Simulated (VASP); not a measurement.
# BeCr3 (Pm-3m) in VASP: a series of runs, part 2 of 2

VASP 6.6.1. The steps go on from the part before.

## (5) Relaxation of cell and atoms, PBEsol+U, collinear spin, ferromagnetic start

The input, INCAR:

```
SYSTEM = BeCr3
ALGO = Normal
EDIFF = 1E-6
EDIFFG = -0.02
ENCUT = 600
GGA = PS
IBRION = 2
ISIF = 3
ISMEAR = -1
ISPIN = 2
LASPH = .TRUE.
LCHARG = .FALSE.
LDAU = .TRUE.
LDAUJ = 0 0
LDAUL = 2 -1
LDAUPRINT = 1
LDAUTYPE = 2
LDAUU = 6 0
LMAXMIX = 4
LORBIT = 11
LREAL = .FALSE.
LWAVE = .FALSE.
MAGMOM = 3 3 3 0
NELM = 150
NSW = 40
PREC = Accurate
SIGMA = 0.05
```

The input, KPOINTS:

```
k-points
0
G
  6 6 6
  0 0 0
```

The input, POSCAR:

```
BeCr3
1.0
    3.5112140000      0.0000000000      0.0000000000
    0.0000000000      3.5112140000      0.0000000000
    0.0000000000      0.0000000000      3.5112140000
Cr Be
3 1
Direct
    0.5000000000      0.5000000000      0.0000000000
    0.5000000000      0.0000000000      0.5000000000
    0.0000000000      0.5000000000      0.5000000000
    0.0000000000      0.0000000000      0.0000000000
```

Potentials or basis: VASP PAW PBE potentials, release 64 (Cr_pv, Be).

The run is started by

```console
$ cat potpaw_PBE.64/Cr_pv/POTCAR potpaw_PBE.64/Be/POTCAR > POTCAR
$ mpirun -np 1 vasp_std > vasp.out
```

OUTCAR:

```text
SYSTEM = BeCr3
   EDIFF = 1E-6
   EDIFFG = -0.02
   ENCUT = 600
   GGA = PS
   IBRION = 2
   ISIF = 3
   ISMEAR = -1
   ISPIN = 2
   LASPH = .TRUE.
   LORBIT = 11
   LREAL = .FALSE.
   NELM = 150
   NSW = 40
   PREC = Accurate

 ion  position               nearest neighbor table
   1  0.500  0.500  0.000-   2 2.48   3 2.48   4 2.48   2 2.48   3 2.48   2 2.48   4 2.48   2 2.48
                             3 2.48   4 2.48   3 2.48   4 2.48
   2  0.500  0.000  0.500-   1 2.48   3 2.48   4 2.48   1 2.48   4 2.48   1 2.48   3 2.48   1 2.48
                             3 2.48   4 2.48   4 2.48   3 2.48
   3  0.000  0.500  0.500-   1 2.48   2 2.48   4 2.48   1 2.48   4 2.48   2 2.48   4 2.48   4 2.48
                             1 2.48   2 2.48   1 2.48   2 2.48
   4  0.000  0.000  0.000-   1 2.48   2 2.48   3 2.48   2 2.48   3 2.48   1 2.48   3 2.48   3 2.48
                             1 2.48   2 2.48   2 2.48   1 2.48

  LATTYP: Found a simple cubic cell.
 ALAT       =     3.5112140000

  Lattice vectors:

 A1 = (   3.5112140000,   0.0000000000,   0.0000000000)
 A2 = (   0.0000000000,   3.5112140000,   0.0000000000)
 A3 = (   0.0000000000,   0.0000000000,   3.5112140000)

Analysis of symmetry for initial positions (statically):
=====================================================================
 Subroutine PRICEL returns:
 Original cell was already a primitive cell.

 Routine SETGRP: Setting up the symmetry group for a
 simple cubic supercell.

 Subroutine GETGRP returns: Found 48 space group operations
 (whereof 48 operations were pure point group operations)
 out of a pool of 48 trial point group operations.

The static configuration has the point symmetry O_h .

Analysis of symmetry for dynamics (positions and initial velocities):
=====================================================================
 Subroutine PRICEL returns:
 Original cell was already a primitive cell.

 Routine SETGRP: Setting up the symmetry group for a
 simple cubic supercell.

 Subroutine GETGRP returns: Found 48 space group operations
 (whereof 48 operations were pure point group operations)
 out of a pool of 48 trial point group operations.

The dynamic configuration has the point symmetry O_h .

Analysis of structural, dynamic, and magnetic symmetry:
=====================================================================
 Subroutine PRICEL returns:
 Original cell was already a primitive cell.

 Routine SETGRP: Setting up the symmetry group for a
 simple cubic supercell.

 Subroutine GETGRP returns: Found 48 space group operations
 (whereof 48 operations were pure point group operations)
 out of a pool of 48 trial point group operations.

The overall configuration has the point symmetry O_h .

 Subroutine INISYM returns: Found 48 space group operations
 (whereof 48 operations are pure point group operations),
 and found     1 'primitive' translations
[... 98 lines left out ...]
   IBRION =      2    ionic relax: 0-MD 1-quasi-New 2-CG
   NFREE  =      1    steps in history (QN), initial steepest desc. (CG)
   ISIF   =      3    stress and relaxation
   ISYM   =      2    0-nonsym 1-usesym 2-fastsym
   POTIM  = 0.5000    time-step for ionic-motion
   TEBEG  =    0.0;   TEEND  =   0.0 temperature during run
   PSTRESS=    0.0 pullay stress
   NELECT =      38.0000    total number of electrons
   NUPDOWN=      -1.0000    fix difference up-down
   EMIN   =  10.00;   EMAX   =-10.00  energy-range for DOS
   EFERMI =   0.00;   METHOD = LEGACY
   ISMEAR =    -1;   SIGMA  =   0.05  broadening in eV -4-tet -1-fermi 0-gaus
   EFERMI_NEDOS =   21; number of points for ismear=-14 and -15
   IALGO  =     38    algorithm
   IMIX   =      4    mixing-type and parameters
     AMIX     =   0.40;   BMIX     =  1.00
     AMIX_MAG =   1.60;   BMIX_MAG =  1.00
  volume/ion in A,a.u.               =      10.82        73.03
  Fermi-wavevector in a.u.,A,eV,Ry     =   1.567516  2.962176 33.430975  2.457107
  Thomas-Fermi vector in A             =   2.669684
   LORBIT       =     11    0 simple, 1 ext, 2 COOP (PROOUT), +10 PAW based schemes
 LDA+U is selected, type is set to LDAUTYPE =  2
   angular momentum for each species LDAUL =     2   -1
   U (eV)           for each species LDAUU =   6.0  0.0
   J (eV)           for each species LDAUJ =   0.0  0.0
   GGA     = PS    functional components
   LHFCALC =     F    Hartree Fock is set to
   AEXX    =    0.0000 exact exchange contribution
   IVDW    =     0    specifies the selected vdW correction
   LEPSILON=     F    determine dielectric tensor
   LRPA    =     F    only Hartree local field effects (RPA)
 conjugate gradient relaxation of ions
 spin polarized calculation
  energy-cutoff  :      600.00
  volume of cell :       43.29
 maximum number of plane-waves:      1472
   NGX = 15   NGY = 15   NGZ = 15

--------------------------------------- Ionic step        1  -------------------------------------------

 number of electron      37.9999984 magnetization       8.5781036

 number of electron      37.9999984 magnetization      11.1900027

 Free energy of the ion-electron system (eV)
  ---------------------------------------------------
  ext. energy  EPLUGINS =         0.00000000
  ---------------------------------------------------
  free energy    TOTEN  =       -16.83136270 eV

  energy without entropy =      -16.81247213  energy(sigma->0) =      -16.82191742

 E-fermi :  10.0203     XC(G=0): -12.9001

 val. band max:        9.9993378740   @ k =   0.1667   0.0000   0.0000
 cond. band min:      10.0230609802   @ k =   0.5000   0.5000   0.0000
 fundamental gap:      0.0237231062
 Fermi energy:        10.0202729121

 spin component 1

 k-point     1 :       0.0000    0.0000    0.0000
  band No.  band energies     occupation
      1     -33.7370      1.00000
      2     -33.7370      1.00000
      3     -33.7370      1.00000
      4     -33.1517      1.00000
      5     -33.1517      1.00000
      6     -33.1517      1.00000
[... 1401 lines left out ...]
  o =  0.0057  v =  0.0000  0.0000  0.0000  0.0000  0.0000 -0.0109  0.0000  0.0000 -0.9999  0.0000      0.0000  0.0000  0.0000  0.0000  0.0000  0.0000  0.0000  0.0000  0.0000  0.0000
  o =  0.0057  v =  0.0000  0.0000  0.0000  0.0000  0.0000  0.9999  0.0000 -0.0000 -0.0109  0.0000      0.0000  0.0000  0.0000  0.0000  0.0000  0.0000  0.0000  0.0000  0.0000  0.0000
  o =  0.0097  v =  0.0000  0.0000  0.0000  0.0000  0.0000  0.0000 -0.0000  0.8660  0.0000  0.5000      0.0000  0.0000  0.0000  0.0000  0.0000  0.0000  0.0000  0.0000  0.0000  0.0000
  o =  0.0107  v =  0.0000  0.0000  0.0000  0.0000  0.0000  0.0000 -0.0000  0.5000 -0.0000 -0.8660      0.0000  0.0000  0.0000  0.0000  0.0000  0.0000  0.0000  0.0000  0.0000  0.0000
  o =  0.0168  v =  0.0000  0.0000  0.0000  0.0000  0.0000  0.0000 -1.0000 -0.0000 -0.0000  0.0000      0.0000  0.0000  0.0000  0.0000  0.0000  0.0000  0.0000  0.0000  0.0000  0.0000
  o =  0.8204  v =  1.0000  0.0000  0.0000  0.0000  0.0000  0.0000  0.0000  0.0000  0.0000  0.0000      0.0000  0.0000  0.0000  0.0000  0.0000  0.0000  0.0000  0.0000  0.0000  0.0000
  o =  0.8204  v =  0.0000 -0.0000  0.0000  1.0000 -0.0000  0.0000  0.0000  0.0000  0.0000  0.0000      0.0000  0.0000  0.0000  0.0000  0.0000  0.0000  0.0000  0.0000  0.0000  0.0000
  o =  0.8525  v =  0.0000 -0.0000 -0.8660  0.0000 -0.5000  0.0000  0.0000  0.0000  0.0000  0.0000      0.0000  0.0000  0.0000  0.0000  0.0000  0.0000  0.0000  0.0000  0.0000  0.0000
  o =  0.8540  v =  0.0000  1.0000 -0.0000  0.0000 -0.0000  0.0000  0.0000  0.0000  0.0000  0.0000      0.0000  0.0000  0.0000  0.0000  0.0000  0.0000  0.0000  0.0000  0.0000  0.0000
  o =  0.8870  v =  0.0000  0.0000 -0.5000  0.0000  0.8660  0.0000  0.0000  0.0000  0.0000  0.0000      0.0000  0.0000  0.0000  0.0000  0.0000  0.0000  0.0000  0.0000  0.0000  0.0000

 number of electron      37.9999922 magnetization      13.9815627

 Free energy of the ion-electron system (eV)
  ---------------------------------------------------
  ext. energy  EPLUGINS =         0.00000000
  ---------------------------------------------------
  free energy    TOTEN  =       -20.72070524 eV

  energy without entropy =      -20.70830221  energy(sigma->0) =      -20.71450372

 E-fermi :   5.4403     XC(G=0): -10.5126

 val. band max:        5.3765680860   @ k =   0.3333   0.1667   0.1667
 cond. band min:       5.4479052758   @ k =   0.1667   0.1667   0.0000
 fundamental gap:      0.0713371897
 Fermi energy:         5.4402753827

 spin component 1

 k-point     1 :       0.0000    0.0000    0.0000
  band No.  band energies     occupation
      1     -37.3725      1.00000
      2     -37.3725      1.00000
      3     -37.3725      1.00000
      4     -37.2203      1.00000
      5     -37.2203      1.00000
      6     -37.2203      1.00000
[... 1263 lines left out ...]
  FREE ENERGIE OF THE ION-ELECTRON SYSTEM (eV)
  ---------------------------------------------------
  free  energy   TOTEN  =       -20.7207052408 eV

  energy  without entropy=      -20.7083022075  energy(sigma->0) =      -20.71450372

 reached required accuracy - stopping structural energy minimisation

 total charge

# of ion       s       p       d       tot
------------------------------------------
    1        0.259   6.161   4.261  10.681
    2        0.259   6.161   4.261  10.681
    3        0.259   6.161   4.261  10.681
    4        0.411   0.380   0.000   0.792
--------------------------------------------------
tot          1.190  18.863  12.782  32.834

 magnetization (x)

# of ion       s       p       d       tot
------------------------------------------
    1        0.032   0.066   4.166   4.264
    2        0.032   0.066   4.166   4.264
    3        0.032   0.066   4.166   4.264
    4       -0.083  -0.061   0.000  -0.143
--------------------------------------------------
tot          0.012   0.138  12.497  12.647
```

Run time: 78 s. Hardware: 1 thread of Intel Xeon 6975P-C (Granite Rapids), shared host; peak memory 0.2 GiB.

Results:

| Property | Result |
| --- | --- |
| Free energy | -20.7207 eV |
| Relaxed volume | 17.18 Å³/atom |
| Relaxed cell | a = 4.096 Å, b = 4.096 Å, c = 4.096 Å, α = 90.00°, β = 90.00°, γ = 90.00° |
| Space group after relaxing (to 0.05 Å) | Pm-3m (No. 221) |
| Energy gained by relaxing | 972.3 meV/atom |
| Ionic steps | 3 |
| Pressure after relaxing | -0.1 GPa |
| Net moment | 13.98 μB per cell |
| Site moments | Cr +4.26; Be -0.14 μB |
| Valence electrons inside the program's atomic spheres | Cr 10.68; Be 0.79 |

The path:
| step | energy change (eV) | largest force (eV/Å) | pressure (GPa) | volume (Å³) |
| --- | --- | --- | --- | --- |
| 1 | 0.0000 | 0.0000 | 63.96 | 43.29 |
| 2 | -3.7308 | 0.0000 | -5.87 | 76.39 |
| 3 | -3.8893 | 0.0000 | -0.09 | 68.74 |

Final structure:
```yaml
crystal:
  lattice:
    - [4.09639, 0.00000, 0.00000]
    - [0.00000, 4.09639, 0.00000]
    - [0.00000, 0.00000, 4.09639]
  atoms:
    - { symbol: Cr, position: [0.50000, 0.50000, 0.00000] }
    - { symbol: Cr, position: [0.50000, 0.00000, 0.50000] }
    - { symbol: Cr, position: [0.00000, 0.50000, 0.50000] }
    - { symbol: Be, position: [0.00000, 0.00000, 0.00000] }
```

Eigenvalues of the final occupation matrices:
```tsv
site	spin	trace	eigenvalues
site 1 d	1	4.23	0.82 0.82 0.85 0.85 0.89
site 1 d	2	0.05	0.01 0.01 0.01 0.01 0.02
site 2 d	1	4.23	0.82 0.82 0.85 0.85 0.89
site 2 d	2	0.05	0.01 0.01 0.01 0.01 0.02
site 3 d	1	4.23	0.82 0.82 0.85 0.85 0.89
site 3 d	2	0.05	0.01 0.01 0.01 0.01 0.02
```

Caveat: the electronic state changed during the relaxation; the volume moved by over 15 % at a fixed basis, so the end points are rough; the bands computed are all filled at some k points, so no gap is given; the PAW data sets were made with another functional, which shifts forces and pressure a little; the U is typed as a test and isn't derived for this compound. The state reached can hang on the start; a lower one may exist.

## (6) Relaxation of cell and atoms, PBEsol+U, collinear spin, ferromagnetic start

Changes to INCAR since step 5:

```diff
@@ -17,3 +17,3 @@
 LDAUTYPE = 2
-LDAUU = 6 0
+LDAUU = 8 0
 LMAXMIX = 4
```

KPOINTS is that of step 5.

POSCAR is that of step 5.

Potentials or basis: VASP PAW PBE potentials, release 64 (Cr_pv, Be).

The run is started by

```console
$ cat potpaw_PBE.64/Cr_pv/POTCAR potpaw_PBE.64/Be/POTCAR > POTCAR
$ mpirun -np 1 vasp_std > vasp.out
```

It took 1.9 min on 1 thread of Intel Xeon 6975P-C (Granite Rapids), shared host; peak memory 0.2 GiB.

Results (log left out):

```
Free energy                                           : -18.7720 eV
Relaxed volume                                        : 17.44 Å³/atom
Relaxed cell                                          : a = 4.117 Å, b = 4.117 Å, c = 4.117 Å, α = 90.00°, β = 90.00°, γ = 90.00°
Space group after relaxing (to 0.05 Å)                : Pm-3m (No. 221)
Energy gained by relaxing                             : 1134.7 meV/atom
Ionic steps                                           : 7
Pressure after relaxing                               : 0.2 GPa
Net moment                                            : 14.30 μB per cell
Site moments                                          : Cr +4.38; Be -0.14 μB
Valence electrons inside the program's atomic spheres : Cr 10.74; Be 0.78
```

Step by step:
| step | energy change (eV) | largest force (eV/Å) | pressure (GPa) | volume (Å³) |
| --- | --- | --- | --- | --- |
| 1 | 0.0000 | 0.0000 | 81.57 | 43.29 |
| 2 | -3.9690 | 0.0000 | -8.37 | 87.80 |
| 3 | -4.5357 | 0.0000 | 0.97 | 68.93 |
| 4 | -4.5386 | 0.0000 | -0.31 | 70.39 |
| 5 | -4.5388 | 0.0000 | 0.20 | 69.76 |
| 6 | -4.5388 | 0.0000 | 0.21 | 69.76 |
| 7 | -4.5388 | 0.0000 | 0.18 | 69.76 |

Final structure:
```
CELL_PARAMETERS angstrom
4.11661 0.00000 0.00000
0.00000 4.11661 0.00000
0.00000 0.00000 4.11661
ATOMIC_POSITIONS crystal
Cr 0.50000 0.50000 0.00000
Cr 0.50000 0.00000 0.50000
Cr 0.00000 0.50000 0.50000
Be 0.00000 0.00000 0.00000
```

Levels at points of the mesh, in eV from the Fermi level:
Spin up:
| k point | band 24 | band 25 | band 26 | band 27 | band 28 |
| --- | --- | --- | --- | --- | --- |
| (0.00, 0.00, 0.00) | -1.02 | -1.02 | 0.37 | 0.37 | 0.37 |
| (0.50, 0.00, 0.00) | -2.19 | -1.93 | -1.02 | 3.48 | 3.48 |
| (0.50, 0.50, 0.00) | -1.96 | -1.66 | -1.00 | -0.05 | -0.05 |
| (0.50, 0.50, 0.50) | -1.41 | -1.28 | -1.28 | -1.28 | -1.11 |
Spin down:
```tsv
k point	band 8	band 9	band 10	band 11	band 12	band 13	band 14	band 15	band 16	band 17
(0.00, 0.00, 0.00)	-38.11	-38.11	-6.20	0.58	1.20	1.20	1.20	2.37	2.37	4.51
(0.50, 0.00, 0.00)	-38.13	-38.13	-4.43	-3.58	1.32	1.32	1.73	3.53	4.23	4.23
(0.50, 0.50, 0.00)	-38.15	-38.10	-3.05	-2.01	-2.01	-0.67	1.58	4.30	4.88	4.88
(0.50, 0.50, 0.50)	-38.10	-38.10	-2.17	-0.71	-0.71	-0.71	1.12	1.26	1.26	1.26
```

Eigenvalues of the final occupation matrices:
```csv
site,spin,trace,eigenvalues
site 1 d,1,4.34,0.85 0.85 0.87 0.88 0.90
site 1 d,2,0.03,0.00 0.00 0.01 0.01 0.01
site 2 d,1,4.34,0.85 0.85 0.87 0.88 0.90
site 2 d,2,0.03,0.00 0.00 0.01 0.01 0.01
site 3 d,1,4.34,0.85 0.85 0.87 0.88 0.90
site 3 d,2,0.03,0.00 0.00 0.01 0.01 0.01
```

Caveat: the electronic state changed during the relaxation; the volume moved by over 15 % at a fixed basis, so the end points are rough; the bands computed are all filled at some k points, so no gap is given; the PAW data sets were made with another functional, which shifts forces and pressure a little; the U is typed as a test and isn't derived for this compound. The state reached can hang on the start; a lower one may exist.

## (7) The reference run

An earlier run on the cell as given: functional PBE; potentials or basis VASP PAW PBE potentials, release 64 (Cr_pv, Be); cutoff 520 eV; k mesh 8 × 8 × 8; occupations fermi-dirac, width 0.05 eV; collinear spin, ferromagnetic start; starting moments [3.0, 3.0, 3.0, 0.0] μB.

- Pressure: -0.9 GPa
- Band gap on the k mesh: none (metal or under the smearing width)
- Net moment: 0.00 μB per cell
- Valence electrons inside the program's atomic spheres: Cr 11.05; Be 1.17

## (8) Overview

```csv
U,pressure (GPa),moment (μB),relaxed volume (Å³/atom)
Cr d U = 3 eV,0.0,12.15,15.48
Cr d U = 4 eV,0.1,13.54,16.72
Cr d U = 5 eV,0.2,13.84,16.95
Cr d U = 6 eV,-0.1,13.98,17.18
Cr d U = 8 eV,0.2,14.30,17.44
```

Alike in all rows: task relaxation of cell and atoms; level PBEsol+U; potentials or basis VASP PAW PBE potentials, release 64 (Cr_pv, Be); spin collinear, ferromagnetic start; cell relaxed; k mesh 6 × 6 × 6; cutoff (eV) 600; smearing fermi-dirac 0.05 eV.

Caveats: the electronic state changed during the relaxation; the volume moved by over 15 % at a fixed basis, so the end points are rough; the PAW data sets were made with another functional, which shifts forces and pressure a little; the U is typed as a test and isn't derived for this compound; the bands computed are all filled at some k points, so no gap is given (some runs).

Absolute energies hang on the potentials; compare differences alone.

Follow-up:

There is a warning in the output of some of the VASP runs behind these results:

```
Your highest band is occupied at some k-points! Unless you are
performing a calculation for an insulator or semiconductor, without
unoccupied bands, you have included TOO FEW BANDS!! Please increase
the parameter NBANDS in file INCAR to ensure that the highest band
is unoccupied at all k-points. It is always recommended to include
a few unoccupied bands to accelerate the convergence of
molecular-dynamics runs (even for insulators or semiconductors),
since the presence of unoccupied bands improves wavefunction
prediction and helps to suppress 'band-crossings'.
```

With so few bands the highest one wasn't always empty. A run without an empty band can't tell whether further states should be occupied, and if they should, its results are off.

Each run in the table below was done again with the change shown and all else as before. The warning no longer appears. No other runs are compared here.

| run | change | quantity | first run | second run |
| --- | --- | --- | --- | --- |
| BeCr3, PBEsol+U, 6×6×6 mesh, LDAUU 8 0 | NBANDS default → 40 | relaxed volume per atom (Å³) | 17.44 | 17.45 |
| BeCr3, PBEsol+U, 6×6×6 mesh, LDAUU 6 0 | NBANDS default → 40 | size of the cell's net moment (μB) | 13.98 | 13.98 |

The values in the table hardly move, which could only be known by checking.

All runs used VASP 6.6.1, the later ones in a build with local bug fixes. The second runs took 190 s each on one core of an Intel Xeon, on a shared host.
